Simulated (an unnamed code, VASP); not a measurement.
# BAs: VASP beside the unnamed code, part 3 of 3

Aim: how closely do two programs agree when they are given the same cell, functional and k mesh? The cell is taken from a series of runs on this material, whose earlier steps may have relaxed, scaled, displaced or heated it; both programs get it as it stands.

VASP 6.6.1 and the unnamed code.

So far: VASP: zone-centre phonons, PBE, pair 1; the unnamed code: zone-centre phonons, PBE, pair 1; Differences; the unnamed code: zone-centre phonons, PBE, pair 2; VASP: zone-centre phonons, PBE, pair 2; Comparison.

## 8. The unnamed code: zone-centre phonons, PBE, pair 3

Level of this step: the unnamed code beside VASP: Kohn-Sham DFT, plane waves, PBE (unnamed code).

Second derivatives magnify differences that forces hide, and they need a tight electronic threshold.

The cell is taken from a series of runs on this material, whose earlier steps may have relaxed, scaled, displaced or heated it; both programs get it as it stands.

input.yaml

```yaml
crystal:
  lattice:
    - [3.3844683208, 0.0, 0.0]
    - [-1.6922341604, 2.9017251887, 0.0]
    - [0.0, 0.0, 23.8]
  atoms:
    - { symbol: B, position: [0.3328889104, 0.6657778209, 0.4201680672] }
    - { symbol: As, position: [0.6671110896, 0.3342221791, 0.4201680672] }
  periodic: [true, true, false]
kpoints:
  mp_grid: { grid: [9, 9, 1] }
hamiltonian:
  xc: pbe
  pseudopotentials: { kind: paw, paw: { folder: soft_1 } }
scf:
  occupations: { method: fixed }
output:
  eigenvalues: true
phonons:
  method: dfpt
```

Started as:

```console
> dft run input.yaml --threads 4 --pin off --max-ram 16384MiB --backend cpu --events-out ev --progress --plain --runs-dir out
```

Numbers of over 12 decimals in the logs are rounded to 6 here.

Output:

```text
[...]
Crystal: 2 atoms, lattice volume = 233.735 Å³
Basis set: ecut = 420 eV, 4603 PW (Γ), exchange–correlation on 48×48×320 points (8 copies of the dense FFT grid, shifted against one another)
Bands: 13, of which v1, the nominal top of the filled ones, is band 9 counted from 1 (8 counted from 0)
Symmetry: 4 space group operations
[...]
k-point 24: bands = [... 5 lower, -16.9098, -11.6923, -9.6222, -6.6721, -2.1381, 0.5557, 1.2471, 2.0618]
  ° read free of the cell's end (the report's vacuum.weakly_bound_levels)
[...]
ASR residual: 7.944e-5 → 0.000e0 eV/Å²; symmetrization residual: 1.693e-6 eV/Å²
[...]
ASR residual per site (eV/Å²): 7.94e-5 3.60e-5
  Γ frequencies (cm⁻¹): 0.00 0.00 0.00 181.61 818.34 823.86
[...]
[key lines of the parts left out:]
SCF converged after 10 iterations
Free energy (F): -5011.344383 eV
Fermi energy:    -4.885611 eV
```

The job ended after 11 s (4 threads of Arm Neoverse V2, shared host; peak memory 0.7 GiB).

## 9. VASP: zone-centre phonons, PBE, pair 3

The same cell, functional and mesh now go to VASP, with its own data sets.

INCAR

```
SYSTEM = BAs
PREC = Accurate
ENCUT = 500
EDIFF = 1E-08
NELM = 120
ISMEAR = 0
SIGMA = 0.01
LREAL = .FALSE.
ALGO = Normal
GGA = PE
NBANDS = 10
LORBIT = 11
LWAVE = .FALSE.
LCHARG = .FALSE.
ISIF = 2
LDIPOL = .TRUE.
IDIPOL = 3
DIPOL = 0.5 0.5 0.42
LVHAR = .TRUE.
IBRION = 8
LASPH = .TRUE.
GGA_COMPAT = .FALSE.
EFERMI = MIDGAP
NELMDL = -8
KPAR = 2
```

POSCAR

```
BAs
1.0
    3.3844683208      0.0000000000      0.0000000000
   -1.6922341604      2.9017251887      0.0000000000
    0.0000000000      0.0000000000     23.8000000000
B As
1 1
Direct
    0.3328889104      0.6657778209      0.4201680672
    0.6671110896      0.3342221791      0.4201680672
```

KPOINTS

```
Automatic mesh
0
Gamma
9 9 1
0 0 0
```

PAW data sets: B and As (PBE family, release 64).

Started as:

```console
> mpirun -np 2 vasp_std
```

Output:

```text
[... set-up lines as in an earlier step ...]
 entering main loop
       N       E                     dE             d eps       ncg     rms          rms(c)
DAV:   1     0.502687702140E+02    0.50269E+02   -0.22772E+03   500   0.488E+02
DAV:   2    -0.652684598701E+01   -0.56796E+02   -0.48358E+02   738   0.884E+01
DAV:   3    -0.113044468420E+02   -0.47776E+01   -0.47735E+01   658   0.367E+01
DAV:   4    -0.113625441969E+02   -0.58097E-01   -0.58088E-01   842   0.468E+00
[...]
DAV:  25    -0.106359334214E+02   -0.48883E-07   -0.19951E-10   632   0.581E-05    0.196E-05
DAV:  26    -0.106359334344E+02   -0.13021E-07   -0.37430E-11   554   0.366E-05    0.461E-06
DAV:  27    -0.106359334355E+02   -0.10274E-08    0.52355E-11   572   0.144E-05
   1 F= -.10635933E+02 E0= -.10635933E+02  d E =0.000000E+00
 Linear response reoptimize wavefunctions to high precision
DAV:   1    -0.106359334351E+02    0.34203E-09    0.67849E-11   692   0.441E-06
DAV:   2    -0.106359334351E+02   -0.15007E-10    0.67174E-11   680   0.741E-07
 Linear response DOF=           6
 Linear response progress:
[...]
RMM:  10    -0.394710306964E-01    0.25695E-07   -0.20362E-10   966   0.412E-05    0.689E-06
RMM:  11    -0.394711115812E-01   -0.80885E-07    0.65638E-10  1063   0.167E-05    0.475E-06
RMM:  12    -0.394711204022E-01   -0.88210E-08    0.21150E-09  1059   0.216E-05    0.203E-06
 first order change of Fermi-energy  -0.16087E-01
 force on displaced ion       2 direction 2 :   0.000 -24.057   0.000
 Linear response progress:
  Degree of freedom:   6/  6
       N       E                     dE             d eps       ncg     rms          rms(c)
RMM:   1    -0.651835006224E-01   -0.65184E-01    0.17278E-02  1142   0.850E-01
RMM:   2    -0.654116704001E-01   -0.22817E-03   -0.63814E-04   939   0.141E-01    0.692E-02
RMM:   3    -0.647464460354E-01    0.66522E-03   -0.64291E-04   910   0.969E-02    0.365E-02
RMM:   4    -0.647260766754E-01    0.20369E-04   -0.23818E-04   983   0.578E-02    0.178E-02
[...]
RMM:  17    -0.652316749003E-01   -0.23264E-06    0.13030E-10  1035   0.885E-06    0.120E-06
RMM:  18    -0.652318007204E-01   -0.12582E-06    0.12553E-10   954   0.894E-06    0.362E-07
RMM:  19    -0.652318049892E-01   -0.42689E-08   -0.32214E-11   934   0.417E-06    0.197E-07
 first order change of Fermi-energy   0.58273E-01
 force on displaced ion       2 direction 3 :   0.000   0.001  -5.922
 Linear response finished
```

Hardware: 2 MPI ranks of Intel Xeon Platinum 8375C at 2.90GHz (Ice Lake), shared host.

Parts of OUTCAR (step 9):

```text
  Total        0.4240500      0.9879727     -0.0050217      0.0000000      0.0000000      0.0000000
  in kB        2.9067254      6.7722322     -0.0344220      0.0000000      0.0000000      0.0000000
  external PRESSURE =       3.2148452 kB  Pullay stress =       0.0000000 kB

 POSITION                                       TOTAL-FORCE (eV/Angst)
 -----------------------------------------------------------------------------------
     -0.00000      1.93190     10.00000         0.000000     -0.002828      0.000000
      1.69223      0.96982     10.00000         0.000000      0.002828      0.000000
 -----------------------------------------------------------------------------------
    total drift:                                0.000000     -0.000133     -0.000002

[... 1 part as in an earlier step ...]

[... 1 further part left out ...]
```

## 10. Side by side

What differs besides the data sets and the points named for the pairs above, as far as they apply: the data sets hold 18 valence electrons in the unnamed code (on its PAW soft_1 files) and 8 in VASP. Total energies have different zeros and are not compared.

The two programs side by side:

| quantity | unnamed code | VASP | difference |
| --- | --- | --- | --- |
| frequency 1 of the sorted lists (cm⁻¹) | 0.0 | -226.5 | +226.5 |

That frequency is where the two lists differ most. Here are all the zone-centre modes by rising frequency (cm⁻¹; imaginary ones negative). Three are rigid translations and should lie at zero:

| program | modes |
| --- | --- |
| unnamed code | 0.0, 0.0, 0.0, 181.6, 818.3, 823.9 |
| VASP | -226.5, -0.1, 0.0, 163.5, 826.5, 832.0 |

Not compared: the zone-centre modes one by one (VASP has an acoustic mode far from zero). Where the cell holds vacuum, a pressure given here is an average over it and none of the material.

## 11. Results

```
difference in frequency 1 of the sorted lists (zone-centre phonons, PBE, pair 1) : 231 cm⁻¹
difference in frequency 1 of the sorted lists (zone-centre phonons, PBE, pair 2) : 227 cm⁻¹
difference in frequency 1 of the sorted lists (zone-centre phonons, PBE, pair 3) : 227 cm⁻¹
```

In words: The difference in frequency 1 of the sorted lists is 231 cm⁻¹ (zone-centre phonons, PBE, pair 1). The data sets hold unlike numbers of valence electrons (18 in the unnamed code and 8 in VASP), so part of the differences may come from the potentials. What causes the difference of the zone-centre phonons, PBE, pair 1 pair stays open here. What causes the difference of the zone-centre phonons, PBE, pair 2 pair stays open here. What causes the difference of the zone-centre phonons, PBE, pair 3 pair stays open here. 2 further pairs of this series are not shown here. How closely two codes agree says nothing of how well the functional describes the real material.

## A fault in the set-up: the dipole correction in a response run

Steps 2 and 6, named below, aren't in this part.

The input of VASP's phonon run in step 2 combines linear response (IBRION = 8) with the dipole correction (LDIPOL). VASP doesn't warn of that, but in this version the combination can spoil the modes that move atoms along the normal. The modes show it: a free slab can be moved in any direction at no cost, so three of them must be zero, yet only two lie within 10 cm⁻¹ of zero.

The rerun leaves the dipole correction out. Changes to INCAR:

```diff
-LDIPOL = .TRUE.
-IDIPOL = 3
-DIPOL = 0.5 0.5 0.42
-LVHAR = .TRUE.
-KPAR = 2
+KPAR = 4
```

KPAR shares the k points among the ranks. The runs side by side:

| run | LDIPOL |
| --- | --- |
| first run | on |
| rerun | off |
| finite displacements | on |

The modes in cm⁻¹, with imaginary ones negative and each column sorted, so that a row need not be the same vibration throughout:

| no. | first run | rerun | finite displacements |
| --- | --- | --- | --- |
| 1 | -230.8 | -0.1 | 0.0 |
| 2 | -0.1 | 0.0 | 0.0 |
| 3 | 0.0 | 0.0 | 0.0 |
| 4 | 161.9 | 170.1 | 170.4 |
| 5 | 840.2 | 840.2 | 840.4 |
| 6 | 850.6 | 850.6 | 850.8 |

Finite displacements (IBRION = 6) are an independent check, and do work with the dipole correction. Row by row, the rerun and that check differ by at most 0.3 cm⁻¹. The first run was on 2 MPI ranks of Intel Xeon Platinum 8375C at 2.90GHz (Ice Lake), shared host. The new runs used another build of VASP 6.6.1, on 4 MPI ranks of AMD EPYC (Zen 4) in a virtual machine, shared host.

Other runs of this study shared this setting, and were rerun too (modes are numbered from the lowest):

| run | quantity | first | rerun |
| --- | --- | --- | --- |
| PBE phonon run, first cell vector 3.351 Å (step 6) | mode 1 (cm⁻¹) | -226.5 | -0.1 |
|  | mode 4 (cm⁻¹) | 163.5 | 175.9 |
| PBE phonon run, first cell vector 3.384 Å (step 9) | mode 1 (cm⁻¹) | -226.5 | -0.1 |
|  | mode 4 (cm⁻¹) | 163.5 | 175.9 |

Row by row, the first run and the rerun differ most at no. 1 (-230.8 against -0.1 cm⁻¹) and no. 4 (161.9 against 170.1 cm⁻¹). The new values replace the first ones. The other numbers above are still those of the first settings.

[Lines on the potential files, build, host, timing and source positions are cut from VASP's logs without a mark.]

[Logs are printed without paths, hosts, clocks, repeated set-up lines and the standing remarks that a program may print on its own settings, such as how far it seeks lower states.]

[Hosts, paths, dates, database ids (printed as entryN), source tags and the programs' standing remarks are cut or masked in the printed files.]

[VASP runs that did not converge can be left out without a line of their own.]
